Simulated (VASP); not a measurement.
# Si3Ge (P6/mmm) in VASP: notebook

One crystal, Si3Ge, is run at these levels: PBE; tasks: relaxation of cell and atoms, single point.

Everything below comes from runs of VASP 6.6.1. Logs are shortened: lines on timing, memory, paths and dates and some standing lists are left out, and cuts for length are marked.

**1. The cell of the first run**

The structure is hexagonal, space group P6/mmm (No. 191). Conventional cell: a = 2.656 Å, b = 2.656 Å, c = 10.792 Å, α = 90.00°, β = 90.00°, γ = 120.00°. Si (site symmetry 6/mmm) has 8 Si at 2.61 to 2.66 Å as nearest neighbours. Around Si (site symmetry 6mm) lie 7 Si at 2.61 to 2.66 Å and 1 Ge at 2.79 Å. Ge (site symmetry 6/mmm) is surrounded by 6 Ge at 2.66 Å and 2 Si at 2.79 Å.

The cell was built by a generator and needn't be a form met in nature.

**2. Relaxation of cell and atoms, PBE (random cell by space group and Wyckoff sites (P6/mmm, No. 191))**

Contents of INCAR:

```
SYSTEM = Si3Ge
PREC = Accurate
ENCUT = 600
EDIFF = 1E-6
ISMEAR = 0
SIGMA = 0.1
LREAL = .FALSE.
LASPH = .TRUE.
NELM = 100
ALGO = Normal
ISIF = 3
LWAVE = .FALSE.
LCHARG = .FALSE.
GGA = PE
IBRION = 2
NSW = 90
EDIFFG = -0.04
```

Contents of KPOINTS:

```
Automatic mesh
0
G
  9 9 2
  0 0 0
```

Contents of POSCAR:

```
Si3Ge
1.0
    2.6556879408      0.0000000000      0.0000000000
   -1.3278439704      2.2998932212      0.0000000000
    0.0000000000      0.0000000000     10.7917087912
Si Ge
3 1
Direct
    0.0000000000      0.0000000000      0.5000000000
    0.0000000000      0.0000000000      0.7415312181
    0.0000000000      0.0000000000      0.2584687819
    0.0000000000      0.0000000000      0.0000000000
```

Potentials or basis: VASP PAW PBE potentials, release 64 (Si, Ge_d).

Started as:

```sh
$ cat potpaw_PBE.64/Si/POTCAR potpaw_PBE.64/Ge_d/POTCAR > POTCAR
$ mpirun -np 1 vasp_std > vasp.out
```

OUTCAR:

```text
SYSTEM = Si3Ge
   PREC = Accurate
   ENCUT = 600
   EDIFF = 1E-6
   ISMEAR = 0
   LREAL = .FALSE.
   LASPH = .TRUE.
   NELM = 100
   ISIF = 3
   GGA = PE
   IBRION = 2
   NSW = 90
   EDIFFG = -0.04

 ion  position               nearest neighbor table
   1  0.000  0.000  0.500-   2 2.61   3 2.61
   2  0.000  0.000  0.742-   1 2.61   4 2.79
   3  0.000  0.000  0.258-   1 2.61   4 2.79
   4  0.000  0.000  0.000-   2 2.79   3 2.79

  LATTYP: Found a hexagonal cell.
 ALAT       =     2.6556879408
 C/A-ratio  =     4.0636208138

  Lattice vectors:

 A1 = (   2.6556879408,   0.0000000000,   0.0000000000)
 A2 = (  -1.3278439704,   2.2998932212,   0.0000000000)
 A3 = (   0.0000000000,   0.0000000000,  10.7917087912)

Analysis of symmetry for initial positions (statically):
=====================================================================
 Subroutine PRICEL returns:
 Original cell was already a primitive cell.

 Routine SETGRP: Setting up the symmetry group for a
 hexagonal supercell.

 Subroutine GETGRP returns: Found 24 space group operations
 (whereof 24 operations were pure point group operations)
 out of a pool of 24 trial point group operations.

The static configuration has the point symmetry D_6h.

Analysis of symmetry for dynamics (positions and initial velocities):
=====================================================================
 Subroutine PRICEL returns:
 Original cell was already a primitive cell.

 Routine SETGRP: Setting up the symmetry group for a
 hexagonal supercell.

 Subroutine GETGRP returns: Found 24 space group operations
 (whereof 24 operations were pure point group operations)
 out of a pool of 24 trial point group operations.

The dynamic configuration has the point symmetry D_6h.

 Subroutine INISYM returns: Found 24 space group operations
 (whereof 24 operations are pure point group operations),
 and found     1 'primitive' translations

----------------------------------------------------------------------------------------

                                     Primitive cell

  volume of cell :      65.9136

  direct lattice vectors                    reciprocal lattice vectors
     2.655687941  0.000000000  0.000000000     0.376550266  0.217401397  0.000000000
    -1.327843970  2.299893221  0.000000000     0.000000000  0.434802795  0.000000000
     0.000000000  0.000000000 10.791708791     0.000000000  0.000000000  0.092663731

  length of vectors
[... 75 lines left out ...]
 SYSTEM =  Si3Ge
   PREC   = accura    normal or accurate (medium, high low for compatibility)
   ISTART =      0    job   : 0-new  1-cont  2-samecut
   ICHARG =      2    charge: 1-file 2-atom 10-const
   ISPIN  =      1    spin polarized calculation?
   LNONCOLLINEAR =      F non collinear calculations
   LSORBIT =      F    spin-orbit coupling
   LASPH  =      T    aspherical Exc in radial PAW
   ENCUT  =  600.0 eV  44.10 Ry    6.64 a.u.   5.30  5.30 21.55*2*pi/ulx,y,z
   NELM   =    100;   NELMIN=  2; NELMDL= -5     # of ELM steps
   EDIFF  = 0.1E-05   stopping-criterion for ELM
   LREAL  =      F    real-space projection
   EDIFFG = -.4E-01   stopping-criterion for IOM
   NSW    =     90    number of steps for IOM
   IBRION =      2    ionic relax: 0-MD 1-quasi-New 2-CG
   NFREE  =      1    steps in history (QN), initial steepest desc. (CG)
   ISIF   =      3    stress and relaxation
   ISYM   =      2    0-nonsym 1-usesym 2-fastsym
   POTIM  = 0.5000    time-step for ionic-motion
   TEBEG  =    0.0;   TEEND  =   0.0 temperature during run
   PSTRESS=    0.0 pullay stress
   NELECT =      26.0000    total number of electrons
   NUPDOWN=      -1.0000    fix difference up-down
   EMIN   =  10.00;   EMAX   =-10.00  energy-range for DOS
   EFERMI =   0.00;   METHOD = LEGACY
   ISMEAR =     0;   SIGMA  =   0.10  broadening in eV -4-tet -1-fermi 0-gaus
   EFERMI_NEDOS =   21; number of points for ismear=-14 and -15
   IALGO  =     38    algorithm
   IMIX   =      4    mixing-type and parameters
     AMIX     =   0.40;   BMIX     =  1.00
     AMIX_MAG =   1.60;   BMIX_MAG =  1.00
  volume/ion in A,a.u.               =      16.48       111.20
  Fermi-wavevector in a.u.,A,eV,Ry     =   1.200626  2.268854 19.612826  1.441502
  Thomas-Fermi vector in A             =   2.336457
   LORBIT       =      0    0 simple, 1 ext, 2 COOP (PROOUT), +10 PAW based schemes
   GGA     = PE    functional components
   LHFCALC =     F    Hartree Fock is set to
   AEXX    =    0.0000 exact exchange contribution
   IVDW    =     0    specifies the selected vdW correction
   LEPSILON=     F    determine dielectric tensor
   LRPA    =     F    only Hartree local field effects (RPA)
 conjugate gradient relaxation of ions
 non-spin polarized calculation
 Gauss-broadening in eV      SIGMA  =   0.10
  energy-cutoff  :      600.00
  volume of cell :       65.91
 maximum number of plane-waves:      2222
 NGX is ok and might be reduce to    24
   NGX = 11   NGY = 11   NGZ = 43

--------------------------------------- Ionic step        1  -------------------------------------------

 number of electron      25.9999995 magnetization

 Free energy of the ion-electron system (eV)
  ---------------------------------------------------
  ext. energy  EPLUGINS =         0.00000000
  ---------------------------------------------------
  free energy    TOTEN  =       -19.16438418 eV

  energy without entropy =      -19.14863485  energy(sigma->0) =      -19.15650952

------------------------ aborting loop because EDIFF is reached ----------------------------------------

  FORCE on cell =-STRESS in cart. coord.  units (eV):
  Direction    XX          YY          ZZ          XY          YZ          ZX
  --------------------------------------------------------------------------------------
  -------------------------------------------------------------------------------------
  Total        1.6392895      1.6392895     -3.8865375      0.0000000      0.0000000      0.0000000
  in kB       39.8466038     39.8466038    -94.4709993      0.0000000      0.0000000      0.0000000
  external PRESSURE =      -4.9259306 kB  Pullay stress =       0.0000000 kB
[... 291 lines left out ...]
--------------------------------------- Ionic step        9  -------------------------------------------

 number of electron      26.0000003 magnetization

 Free energy of the ion-electron system (eV)
  ---------------------------------------------------
  ext. energy  EPLUGINS =         0.00000000
  ---------------------------------------------------
  free energy    TOTEN  =       -19.30824396 eV

  energy without entropy =      -19.29303981  energy(sigma->0) =      -19.30064188

 E-fermi :   8.5411     XC(G=0): -11.0504

 val. band max:        8.5075447889   @ k =   0.2222  -0.0000   0.0000
 cond. band min:       8.5510075592   @ k =   0.3333   0.2222   0.0000
 fundamental gap:      0.0434627704
 Fermi energy:         8.5411365886

 k-point     1 :       0.0000    0.0000    0.0000
  band No.  band energies     occupation
      1     -16.2714      2.00000
      2     -16.2714      2.00000
      3     -16.2560      2.00000
      4     -16.0874      2.00000
      5     -16.0874      2.00000
      6      -5.2210      2.00000
[... 500 lines left out ...]
  FREE ENERGIE OF THE ION-ELECTRON SYSTEM (eV)
  ---------------------------------------------------
  free  energy   TOTEN  =       -19.3082439562 eV

  energy  without entropy=      -19.2930398060  energy(sigma->0) =      -19.30064188

 reached required accuracy - stopping structural energy minimisation
```

CONTCAR:

```text
Si3Ge
   1.00000000000000
     2.6891683102036943    0.0000000000000000    0.0000000000000000
    -1.3445841551018471    2.3288880716295863    0.0000000000000000
    -0.0000000000000000   -0.0000000000000000   10.2449815035691589
  Si              Ge
     3     1
Direct
     0.0000000000000000    0.0000000000000000    0.5000000000000000
     0.0000000000000000    0.0000000000000000    0.7421093713666936
     0.0000000000000000    1.0000000000000000    0.2578906286333066
     0.0000000000000000    0.0000000000000000    1.0000000000000000

  0.00000000E+00  0.00000000E+00  0.00000000E+00
  0.00000000E+00  0.00000000E+00  0.00000000E+00
  0.00000000E+00  0.00000000E+00  0.00000000E+00
  0.00000000E+00  0.00000000E+00  0.00000000E+00
```

Run time: 2.3 min. Hardware: 1 thread of Intel Xeon Platinum 8559C (Emerald Rapids), shared host; peak memory 0.24 GiB.

What came out:

* Free energy: -19.3082 eV
* Relaxed volume: 16.04 Å³/atom
* Relaxed cell: a = 2.689 Å, b = 2.689 Å, c = 10.245 Å, α = 90.00°, β = 90.00°, γ = 120.00°
* Space group after relaxing (to 0.05 Å): P6/mmm (No. 191)
* Energy gained by relaxing: 36.0 meV/atom
* Ionic steps: 9
* Pressure after relaxing: 0.0 GPa
* Largest force after relaxing: 0.012 eV/Å

Forces on the atoms (eV/Å):
```
Si   0.000  0.000  0.000
Si   0.000  0.000  0.012
Si   0.000  0.000 -0.012
Ge   0.000  0.000  0.000
```

Step by step:
```tsv
step	energy change (eV)	largest force (eV/Å)	pressure (GPa)	volume (Å³)
1	0.0000	0.1885	-0.49	65.91
2	-0.1373	0.0715	-1.28	65.33
3	-0.1373	0.0664	-1.46	65.34
4	-0.1418	0.1105	0.42	63.92
5	-0.1423	0.1007	0.10	64.24
6	-0.1423	0.0995	-0.08	64.29
7	-0.1423	0.1002	0.05	64.27
8	-0.1432	0.0667	0.01	64.23
9	-0.1439	0.0122	0.02	64.16
```

Final structure:
```
CELL_PARAMETERS angstrom
2.68917 0.00000 0.00000
-1.34458 2.32889 0.00000
0.00000 0.00000 10.24498
ATOMIC_POSITIONS crystal
Si 0.00000 0.00000 0.50000
Si 0.00000 0.00000 0.74211
Si 0.00000 0.00000 0.25789
Ge 0.00000 0.00000 0.00000
```

Levels at points of the mesh, in eV from the Fermi level:
```
           k point  band 11  band 12  band 13  band 14  band 15  band 16
(0.00, 0.00, 0.00)    -1.22    -1.06     7.10     7.92     9.66     9.66
(0.00, 0.00, 0.50)    -4.56     2.64     3.36     9.77     9.77    10.25
```

Caveat: the bands computed are all filled at some k points, so no gap is given.

**3. Single point, PBE (random cell by space group and Wyckoff sites (P6/mmm, No. 191))**

Contents of INCAR:

```
SYSTEM = Si3Ge
PREC     = Accurate       ! precision mode
ENCUT    = 520            ! plane-wave cutoff, eV
EDIFF    = 1E-6           ! SCF threshold, eV
ISMEAR   = 0              ! smearing method
SIGMA    = 0.1            ! smearing width, eV
LREAL    = .FALSE.        ! projectors in reciprocal space
LASPH    = .TRUE.         ! aspherical terms in the spheres
NELM     = 100            ! most SCF steps
ALGO     = Normal         ! electronic algorithm
ISIF     = 2              ! what is computed and relaxed
LWAVE    = .FALSE.        ! write WAVECAR
LCHARG   = .TRUE.         ! write CHGCAR
GGA      = PE             ! functional
LELF     = .TRUE.         ! ELF
LVHAR    = .TRUE.       
NBANDS   = 21             ! bands
```

Contents of KPOINTS:

```
Automatic mesh
0
G
  6 6 2
  0 0 0
```

POSCAR: that of step 2 with these lines changed.

```diff
@@ -2,4 +2,4 @@
 1.0
-    2.6556879408      0.0000000000      0.0000000000
-   -1.3278439704      2.2998932212      0.0000000000
+    2.6556879408     -0.0000000024      0.0000000000
+   -1.3278439683      2.2998932224      0.0000000000
     0.0000000000      0.0000000000     10.7917087912
```

Potentials or basis: VASP PAW PBE potentials, release 64 (Si, Ge_d).

Started as:

```sh
$ cat potpaw_PBE.64/Si/POTCAR potpaw_PBE.64/Ge_d/POTCAR > POTCAR
$ mpirun -np 1 vasp_std > vasp.out
```

Wall time 13 s (1 thread of Intel Xeon Platinum 8559C (Emerald Rapids), shared host); peak memory 0.17 GiB.

Results (log left out):

```yaml
Free_energy: -19.3597 eV
Pressure: 0.1 GPa
Largest_force: 0.030 eV/Å
Band_gap_on_the_k_mesh: none (metal or under the smearing width)
```

Forces on the atoms (eV/Å):
```
Si   0.000  0.000  0.000
Si   0.000  0.000  0.030
Si   0.000  0.000 -0.030
Ge   0.000  0.000  0.000
```

Stress tensor (GPa, compression positive):
```
 0.94  0.00  0.00
 0.00  0.94  0.00
 0.00  0.00 -1.60
```

Levels at points of the mesh, in eV from the Fermi level:
```csv
k point,band 11,band 12,band 13,band 14,band 15,band 16
"(0.00, 0.00, 0.00)",-1.95,-1.83,5.25,7.05,10.46,10.46
"(0.50, 0.00, 0.00)",-5.05,-3.37,-2.91,-1.45,2.17,3.44
"(0.00, 0.00, 0.50)",-4.84,1.51,2.16,10.02,10.52,10.52
"(0.50, 0.00, 0.50)",-4.19,-4.05,-3.87,0.29,0.76,3.04
```

Caveat: the k mesh is coarse (spacing up to 0.46 Å⁻¹), so the values aren't converged.

**4. Relaxation of cell and atoms, PBE (random cell by space group and Wyckoff sites (P6/mmm, No. 191))**

Contents of INCAR:

```
PREC = Accurate
ENCUT = 600
EDIFF = 1E-6
ISMEAR = 0
SIGMA = 0.1
LREAL = False
LASPH = True
NELM = 100
ALGO = Normal
ISIF = 3
LWAVE = False
LCHARG = False
GGA = PE
IBRION = 2
NSW = 90
EDIFFG = -0.04
```

Contents of KPOINTS:

```
Automatic mesh
0
Gamma
  6 6 2
```

Contents of POSCAR:

```
Si3Ge
1.0
    3.2088792900      0.0000000000      0.0000000000
   -1.6044396400      2.7789709800      0.0000000000
    0.0000000000      0.0000000000      7.5762546500
Si Ge
3 1
Direct
    0.0000000000      0.0000000000      0.5000000000
    0.0000000000      0.0000000000      0.7048046000
    0.0000000000      0.0000000000      0.2951954000
    0.0000000000      0.0000000000      0.0000000000
```

Started as:

```sh
$ cat potpaw_PBE.64/Si/POTCAR potpaw_PBE.64/Ge_d/POTCAR > POTCAR
$ mpirun -np 1 vasp_std > vasp.out
```

Wall time 11 min (1 thread of Intel Xeon Platinum 8559C (Emerald Rapids), shared host); peak memory 0.23 GiB.

The run converged. Its results:

```yaml
Free_energy: -19.3325 eV
Relaxed_volume: 16.48 Å³/atom
Relaxed_cell: a = 2.655 Å, b = 2.655 Å, c = 10.798 Å, α = 90.00°, β = 90.00°, γ = 120.00°
Space_group_after_relaxing_to_0.05_Å: P6/mmm (No. 191)
Energy_gained_by_relaxing: 4639.8 meV/atom
Ionic_steps: 37
Pressure_after_relaxing: 0.2 GPa
Largest_force_after_relaxing: 0.027 eV/Å
```

Forces in eV/Å, atoms in the order of the input:
```
Si   0.000  0.000  0.000
Si   0.000  0.000  0.027
Si   0.000  0.000 -0.027
Ge   0.000  0.000  0.000
```

Stress tensor (GPa, compression positive):
```
0.21 0.00 0.00
0.00 0.21 0.00
0.00 0.00 0.04
```

The path:
| step | energy change (eV) | largest force (eV/Å) | pressure (GPa) | volume (Å³) |
| --- | --- | --- | --- | --- |
| 1 | 0.0000 | 32.9930 | 89.03 | 67.56 |
| 2 | 8.9223 | 40.1501 | 29.29 | 154.55 |
| 3 | 9.6385 | 41.2621 | 29.81 | 155.33 |
| 4 | 132.9439 | 1.5589 | -83.33 | 326.61 |
| 5 | 18.1575 | 1.3201 | -41.37 | 217.32 |
| 6 | 1.9093 | 5.9013 | -19.93 | 183.61 |
| 7 | 0.4958 | 9.9719 | -12.15 | 175.55 |
| 8 | 0.2518 | 12.8221 | -6.89 | 171.01 |
| 9 | -4.8053 | 16.4291 | 6.63 | 137.59 |
| 10 | -3.7430 | 28.3941 | 46.31 | 97.55 |
| 11 | -5.0742 | 25.7464 | 43.96 | 95.49 |
| 12 | -8.1876 | 19.6439 | 38.82 | 89.47 |
| 13 | -11.8857 | 12.4131 | 34.21 | 78.15 |
| 14 | -14.3273 | 7.5593 | 41.35 | 58.27 |
| 15 | 15.0946 | 28.6686 | 509.80 | 28.44 |
| 16 | 2.7780 | 39.9844 | 147.39 | 56.45 |
| 17 | -2.9523 | 24.7286 | 191.48 | 41.05 |
| 18 | -1.2352 | 17.5604 | 273.61 | 34.41 |
| 19 | -9.0229 | 6.3118 | 171.11 | 37.84 |
| 20 | -13.6194 | 0.3790 | 101.65 | 42.18 |
| 21 | -16.3759 | 4.0694 | 42.58 | 51.77 |
| 22 | -16.4570 | 4.2746 | 36.81 | 53.82 |
| 23 | -16.3910 | 4.9655 | 28.57 | 58.09 |
| 24 | -17.0936 | 3.3927 | 19.77 | 60.08 |
| 25 | -17.9458 | 1.9629 | 7.92 | 64.38 |
| 26 | -18.1933 | 0.0027 | -6.16 | 73.51 |
| 27 | -18.3325 | 0.3678 | -2.08 | 70.63 |
| 28 | -18.3354 | 0.4712 | -1.50 | 70.02 |
| 29 | -18.3348 | 0.5168 | -1.19 | 69.77 |
| 30 | -18.3563 | 0.5373 | -1.29 | 69.63 |
| 31 | -18.4123 | 0.6039 | -1.39 | 69.20 |
| 32 | -18.4737 | 0.6306 | -1.37 | 68.27 |
| 33 | -18.5023 | 0.5238 | -1.05 | 67.63 |
| 34 | -18.5487 | 0.1687 | 0.43 | 65.71 |
| 35 | -18.5498 | 0.0833 | 0.87 | 65.30 |
| 36 | -18.5585 | 0.0386 | 0.29 | 65.76 |
| 37 | -18.5590 | 0.0273 | 0.15 | 65.91 |

Final structure:
```xyz
4
Lattice="2.6548 0.0000 0.0000 -1.3274 2.2991 0.0000 0.0000 0.0000 10.7978" Properties=species:S:1:pos:R:3 pbc="T T T"
Si    0.0000    0.0000    5.3989
Si    0.0000    0.0000    8.0013
Si    0.0000    0.0000    2.7965
Ge    0.0000    0.0000    0.0000
```

Levels at points of the mesh, in eV from the Fermi level:
```
           k point  band 11  band 12  band 13  band 14  band 15  band 16
(0.00, 0.00, 0.00)    -1.97    -1.85     5.21     7.02    10.45    10.45
(0.50, 0.00, 0.00)    -5.06    -3.38    -2.92    -1.47     2.15     3.42
(0.00, 0.00, 0.50)    -4.85     1.47     2.15     9.99    10.51    10.51
(0.50, 0.00, 0.50)    -4.21    -4.05    -3.88     0.27     0.76     3.02
```

Caveat: the k mesh is coarse (spacing up to 0.41 Å⁻¹), so the values aren't converged; the bands computed are all filled at some k points, so no gap is given.

**5. Overview**

```csv
task,cell,k mesh,cutoff (eV),mesh quality,pressure (GPa),relaxed volume (Å³/atom),largest force (eV/Å)
relaxation of cell and atoms,"relaxed from: random cell by space group and Wyckoff sites (P6/mmm, No. 191)",9 × 9 × 2,600,not flagged,0.0,16.04,0.01
single point,"random cell by space group and Wyckoff sites (P6/mmm, No. 191)",6 × 6 × 2,520,coarse,0.1,-,0.03
relaxation of cell and atoms,"relaxed from: random cell by space group and Wyckoff sites (P6/mmm, No. 191)",6 × 6 × 2,600,coarse,0.2,16.48,0.03
```

Alike in all rows: level PBE; potentials or basis VASP PAW PBE potentials, release 64 (Si, Ge_d); no spin polarisation; smearing gaussian 0.1 eV.

Caveats: some runs use coarse meshes; the bands computed are all filled at some k points, so no gap is given (some runs).

Absolute energies hang on the potentials; compare differences alone.

Follow-up:

The output of one of the VASP runs behind these results (Si3Ge, PBE, 6×6×2 mesh) holds a warning:

```
Your highest band is occupied at some k-points! Unless you are
performing a calculation for an insulator or semiconductor, without
unoccupied bands, you have included TOO FEW BANDS!! Please increase
the parameter NBANDS in file INCAR to ensure that the highest band
is unoccupied at all k-points. It is always recommended to include
a few unoccupied bands to accelerate the convergence of
molecular-dynamics runs (even for insulators or semiconductors),
since the presence of unoccupied bands improves wavefunction
prediction and helps to suppress 'band-crossings'.
```

With 17 bands the highest one wasn't always empty. A run without an empty band can't tell whether further states should be occupied, and if they should, its results are off.

The run was repeated with this line in the INCAR, all else as before:

```
NBANDS = 24
```

The warning no longer appears.

|  | first run | second run |
| --- | --- | --- |
| energy per atom, σ → 0 (eV) | -4.8317 | -4.8371 |
| relaxed length of the first cell vector (Å) | 2.655 | 2.662 |
| relaxed length of the third cell vector (Å) | 10.798 | 10.712 |

With the change the energy per atom falls by 0.0054 eV. As far as this setting goes, the second run's values are the better ones. But the second run ends far from its input cell, whose plane waves it kept, so it should be relaxed again from there. The other settings and the input cell are as before, and weren't tested.

Both runs used VASP 6.6.1, the later one in a build with local bug fixes that don't change this comparison. The second took 14 min on one core of an Intel Xeon Platinum 8259CL, on a shared host.
